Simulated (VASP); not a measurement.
# Mg5H2O6 (P-3m1) in VASP: notebook, part 2 of 3

VASP 6.6.1.

### Step 3. Electric field gradients, PBEsol

INCAR reads:

```
SYSTEM = Mg5H2O6
PREC = Accurate
ENCUT = 520
EDIFF = 1E-8
ISMEAR = -1
SIGMA = 0.02
LREAL = .FALSE.
LASPH = .TRUE.
NELM = 120
ALGO = Normal
ISIF = 2
LWAVE = .FALSE.
LCHARG = .FALSE.
GGA = PS
LEFG = .TRUE.
NBANDS = 56
GGA_COMPAT = .FALSE.
```

KPOINTS reads:

```
regular mesh
0
G
  8 8 2
  0 0 0
```

POSCAR reads:

```
Mg5H2O6
1.0
    3.0067254844      0.0000000000      0.0000000000
   -1.5033627422      2.6039006517      0.0000000000
    0.0000000000      0.0000000000     14.5381729901
Mg H O
5 2 6
Direct
    0.6666666667      0.3333333333      0.1669002200
    0.3333333333      0.6666666667      0.8330997800
    0.3333333333      0.6666666667      0.3339015700
    0.6666666667      0.3333333333      0.6660984300
    0.0000000000      0.0000000000      0.5000000000
    0.3333333333      0.6666666667      0.0276981800
    0.6666666667      0.3333333333      0.9723018200
    0.3333333333      0.6666666667      0.5830961400
    0.6666666667      0.3333333333      0.4169038600
    0.0000000000      0.0000000000      0.7494001900
    0.6666666667      0.3333333333      0.9062668200
    0.3333333333      0.6666666667      0.0937331800
    0.0000000000      0.0000000000      0.2505998100
```

Potentials or basis: VASP PAW PBE potentials, release 64 (Mg_sv, H, O).

Launch:

```sh
$ cat potpaw_PBE.64/Mg_sv/POTCAR potpaw_PBE.64/H/POTCAR potpaw_PBE.64/O/POTCAR > POTCAR
$ mpirun -np 1 vasp_std > vasp.out
```

OUTCAR:

```text
SYSTEM = Mg5H2O6
   PREC = Accurate
   ENCUT = 520
   EDIFF = 1E-8
   ISMEAR = -1
   LREAL = .FALSE.
   LASPH = .TRUE.
   NELM = 120
   ISIF = 2
   GGA = PS

 ion  position               nearest neighbor table
   1  0.667  0.333  0.167-  12 2.04  12 2.04  12 2.04  13 2.12  13 2.12  13 2.12
   2  0.333  0.667  0.833-  11 2.04  11 2.04  11 2.04  10 2.12  10 2.12  10 2.12
   3  0.333  0.667  0.334-   9 2.11   9 2.11   9 2.11  13 2.12  13 2.12  13 2.12
   4  0.667  0.333  0.666-   8 2.11   8 2.11   8 2.11  10 2.12  10 2.12  10 2.12
   5  0.000  0.000  0.500-   8 2.11   9 2.11   9 2.11   8 2.11   9 2.11   8 2.11
   6  0.333  0.667  0.028-  12 0.96
   7  0.667  0.333  0.972-  11 0.96
   8  0.333  0.667  0.583-   4 2.11   4 2.11   4 2.11   5 2.11   5 2.11   5 2.11
   9  0.667  0.333  0.417-   3 2.11   3 2.11   3 2.11   5 2.11   5 2.11   5 2.11
  10  0.000  0.000  0.749-   4 2.12   4 2.12   4 2.12   2 2.12   2 2.12   2 2.12
  11  0.667  0.333  0.906-   7 0.96   2 2.04   2 2.04   2 2.04
  12  0.333  0.667  0.094-   6 0.96   1 2.04   1 2.04   1 2.04
  13  0.000  0.000  0.251-   3 2.12   3 2.12   3 2.12   1 2.12   1 2.12   1 2.12

  LATTYP: Found a hexagonal cell.
 ALAT       =     3.0067254844
 C/A-ratio  =     4.8352179358

  Lattice vectors:

 A1 = (   3.0067254844,   0.0000000000,   0.0000000000)
 A2 = (  -1.5033627422,   2.6039006517,   0.0000000000)
 A3 = (   0.0000000000,   0.0000000000,  14.5381729901)

Analysis of symmetry for initial positions (statically):
=====================================================================
 Subroutine PRICEL returns:
 Original cell was already a primitive cell.

 Routine SETGRP: Setting up the symmetry group for a
 hexagonal supercell.

 Subroutine GETGRP returns: Found 12 space group operations
 (whereof 12 operations were pure point group operations)
 out of a pool of 24 trial point group operations.

The static configuration has the point symmetry D_3d.

Analysis of symmetry for dynamics (positions and initial velocities):
=====================================================================
 Subroutine PRICEL returns:
 Original cell was already a primitive cell.

 Routine SETGRP: Setting up the symmetry group for a
 hexagonal supercell.

 Subroutine GETGRP returns: Found 12 space group operations
 (whereof 12 operations were pure point group operations)
 out of a pool of 24 trial point group operations.

The dynamic configuration has the point symmetry D_3d.

 Subroutine INISYM returns: Found 12 space group operations
 (whereof 12 operations are pure point group operations),
 and found     1 'primitive' translations

----------------------------------------------------------------------------------------

                                     Primitive cell

  volume of cell :     113.8225

  direct lattice vectors                    reciprocal lattice vectors
[... 160 lines left out ...]
  band No.  band energies     occupation
      1     -69.6975      2.00000
      2     -69.6859      2.00000
      3     -69.6838      2.00000
      4     -69.6499      2.00000
      5     -69.6495      2.00000
      6     -36.7084      2.00000
[... 1169 lines left out ...]
     55      14.2507      0.00000
     56      14.2577      0.00000

------------------------ aborting loop because EDIFF is reached ----------------------------------------

  FORCE on cell =-STRESS in cart. coord.  units (eV):
  Direction    XX          YY          ZZ          XY          YZ          ZX
  --------------------------------------------------------------------------------------
  -------------------------------------------------------------------------------------
  Total       -0.1899176     -0.1899176      0.8656293      0.0000000      0.0000000     -0.0000000
  in kB       -2.6733003     -2.6733003     12.1846911      0.0000000      0.0000000     -0.0000000
  external PRESSURE =       2.2793635 kB  Pullay stress =       0.0000000 kB

 VOLUME and BASIS-vectors are now :
 -----------------------------------------------------------------------------
  energy-cutoff  :      520.00
  volume of cell :      113.82
      direct lattice vectors                 reciprocal lattice vectors
     3.006725484  0.000000000  0.000000000     0.332587729  0.192019615  0.000000000
    -1.503362742  2.603900652  0.000000000     0.000000000  0.384039230  0.000000000
     0.000000000  0.000000000 14.538172990     0.000000000  0.000000000  0.068784434

 POSITION                                       TOTAL-FORCE (eV/Angst)
 -----------------------------------------------------------------------------------
      1.50336      0.86797      2.42642         0.000000      0.000000      0.044075
     -0.00000      1.73593     12.11175        -0.000000     -0.000000     -0.044075
     -0.00000      1.73593      4.85432         0.000000      0.000000     -0.025305
      1.50336      0.86797      9.68385        -0.000000     -0.000000      0.025305
      0.00000      0.00000      7.26909         0.000000      0.000000     -0.000000
     -0.00000      1.73593      0.40268         0.000000     -0.000000     -0.634261
      1.50336      0.86797     14.13549         0.000000      0.000000      0.634261
     -0.00000      1.73593      8.47715        -0.000000      0.000000     -0.010056
      1.50336      0.86797      6.06102         0.000000     -0.000000      0.010056
      0.00000      0.00000     10.89491         0.000000      0.000000      0.015251
      1.50336      0.86797     13.17546        -0.000000     -0.000000     -0.530013
     -0.00000      1.73593      1.36271         0.000000      0.000000      0.530013
      0.00000      0.00000      3.64326         0.000000      0.000000     -0.015251
 -----------------------------------------------------------------------------------
    total drift:                               -0.000000      0.000000      0.000000

  FREE ENERGIE OF THE ION-ELECTRON SYSTEM (eV)
  ---------------------------------------------------
  free  energy   TOTEN  =       -77.3401933766 eV

  energy  without entropy=      -77.3401933766  energy(sigma->0) =      -77.34019338

 Electric field gradients (V/A^2)
---------------------------------------------------------------------
 ion       V_xx      V_yy      V_zz      V_xy      V_xz      V_yz
---------------------------------------------------------------------
   1      -0.416    -0.400     0.816     0.013    -0.000     0.000
   2      -0.416    -0.400     0.816     0.013    -0.000     0.000
   3      -0.560    -0.544     1.104     0.014     0.000    -0.000
   4      -0.560    -0.544     1.104     0.014     0.000    -0.000
   5      -0.574    -0.559     1.133     0.014     0.000    -0.000
   6     -23.211   -23.213    46.424    -0.001    -0.000     0.000
   7     -23.211   -23.213    46.424    -0.001    -0.000     0.000
   8       1.952     1.955    -3.907     0.003    -0.000     0.000
   9       1.952     1.955    -3.907     0.003    -0.000     0.000
  10       3.137     3.140    -6.278     0.003    -0.000     0.000
  11     -65.620   -65.616   131.236     0.003    -0.000     0.000
  12     -65.620   -65.616   131.236     0.003    -0.000     0.000
  13       3.137     3.140    -6.278     0.003    -0.000     0.000
---------------------------------------------------------------------

 Electric field gradients after diagonalization (V/A^2)
 (convention: |V_zz| > |V_xx| > |V_yy|)
----------------------------------------------------------------------
 ion       V_xx      V_yy      V_zz     asymmetry (V_yy - V_xx)/ V_zz
----------------------------------------------------------------------
   1      -0.424    -0.393     0.816       0.038
   2      -0.424    -0.393     0.816       0.038
   3      -0.568    -0.536     1.104       0.029
   4      -0.568    -0.536     1.104       0.029
   5      -0.582    -0.551     1.133       0.028
   6     -23.214   -23.210    46.424       0.000
   7     -23.214   -23.210    46.424       0.000
   8       1.957     1.950    -3.907       0.002
   9       1.957     1.950    -3.907       0.002
  10       3.142     3.136    -6.278       0.001
  11     -65.622   -65.614   131.236       0.000
  12     -65.622   -65.614   131.236       0.000
  13       3.142     3.136    -6.278       0.001
----------------------------------------------------------------------

           NMR quadrupolar parameters

 Cq : quadrupolar parameter    Cq=e*Q*V_zz/h
 eta: asymmetry parameters     (V_yy - V_xx)/ V_zz
 Q  : nuclear electric quadrupole moment in mb (millibarn)
----------------------------------------------------------------------
 ion       Cq(MHz)       eta       Q (mb)
----------------------------------------------------------------------
   1       0.002       0.038       1.000
   2       0.002       0.038       1.000
   3       0.003       0.029       1.000
   4       0.003       0.029       1.000
   5       0.003       0.028       1.000
   6       0.112       0.000       1.000
   7       0.112       0.000       1.000
   8      -0.009       0.002       1.000
   9      -0.009       0.002       1.000
  10      -0.015       0.001       1.000
  11       0.317       0.000       1.000
  12       0.317       0.000       1.000
  13      -0.015       0.001       1.000
----------------------------------------------------------------------
```

Wall time 2.7 min (1 thread of AMD EPYC 7R13 (Zen 3), shared host); peak memory 0.26 GiB.

Results:

```
Free energy                             : -77.3402 eV
Largest force                           : 0.634 eV/Å
Band gap on the k mesh                  : 4.13 eV
Largest electric field gradient by atom : Mg +0.8, +1.1 (equal values listed once); H +46.4; O -3.9, -6.3, +131.2 (equal values listed once) V/Å²
```

Forces on the atoms (eV/Å):
```
Mg   0.000  0.000  0.044
Mg   0.000  0.000 -0.044
Mg   0.000  0.000 -0.025
Mg   0.000  0.000  0.025
Mg   0.000  0.000  0.000
H    0.000  0.000 -0.634
H    0.000  0.000  0.634
O    0.000  0.000 -0.010
O    0.000  0.000  0.010
O    0.000  0.000  0.015
O    0.000  0.000 -0.530
O    0.000  0.000  0.530
O    0.000  0.000 -0.015
```

Electric field gradients, principal values (V/Å²):
| atom | least | middle | greatest (by size) |
| --- | --- | --- | --- |
| 1 Mg | -0.393 | -0.424 | 0.816 |
| 2 Mg | -0.393 | -0.424 | 0.816 |
| 3 Mg | -0.536 | -0.568 | 1.104 |
| 4 Mg | -0.536 | -0.568 | 1.104 |
| 5 Mg | -0.551 | -0.582 | 1.133 |
| 6 H | -23.210 | -23.214 | 46.424 |
| 7 H | -23.210 | -23.214 | 46.424 |
| 8 O | 1.950 | 1.957 | -3.907 |
| 9 O | 1.950 | 1.957 | -3.907 |
| 10 O | 3.136 | 3.142 | -6.278 |
| 11 O | -65.614 | -65.622 | 131.236 |
| 12 O | -65.614 | -65.622 | 131.236 |
| 13 O | 3.136 | 3.142 | -6.278 |

Caveat: the cutoff is under 1.25 times the usual one of these potentials, so pressure, stress and relaxed cells hold a basis-set (Pulay) error; without QUAD_EFG the Cq values of the log hold for a quadrupole moment of 1 mb, not for the nuclei; the PAW data sets were made with another functional, which shifts forces and pressure a little.

(Part 2 of 3 ends here.)

Follow-up:

A setting needs another look in one of the VASP runs behind these results (Mg5H2O6, PBEsol, 8×8×2 mesh, Mg_sv). ENCUT = 520 eV leaves little margin over the default cutoff (ENMAX) of the Mg_sv potential. An incomplete basis shows most in the stress, where it acts as a false pressure (Pulay stress), and so also in a relaxed cell. The usual choice for stresses is about 1.3 times the largest ENMAX.

So the calculation was run again with this line in the INCAR, all else as before:

```
ENCUT = 650
```

|  | first run | second run |
| --- | --- | --- |
| pressure (GPa) | 0.23 | 1.23 |
| gap on the k mesh (eV) | 4.13 | 4.13 |
| largest force on an atom (eV/Å) | 0.634 | 0.628 |

With the change the pressure rises by 1.00 GPa. As far as this setting goes, the second run's values are the better ones. The other settings and the input cell are as before, and weren't tested.

Both runs used VASP 6.6.1, the later one in a build with local bug fixes that don't change this comparison. The second took 228 s on one core of an Intel Xeon Platinum 8375C, on a shared host.
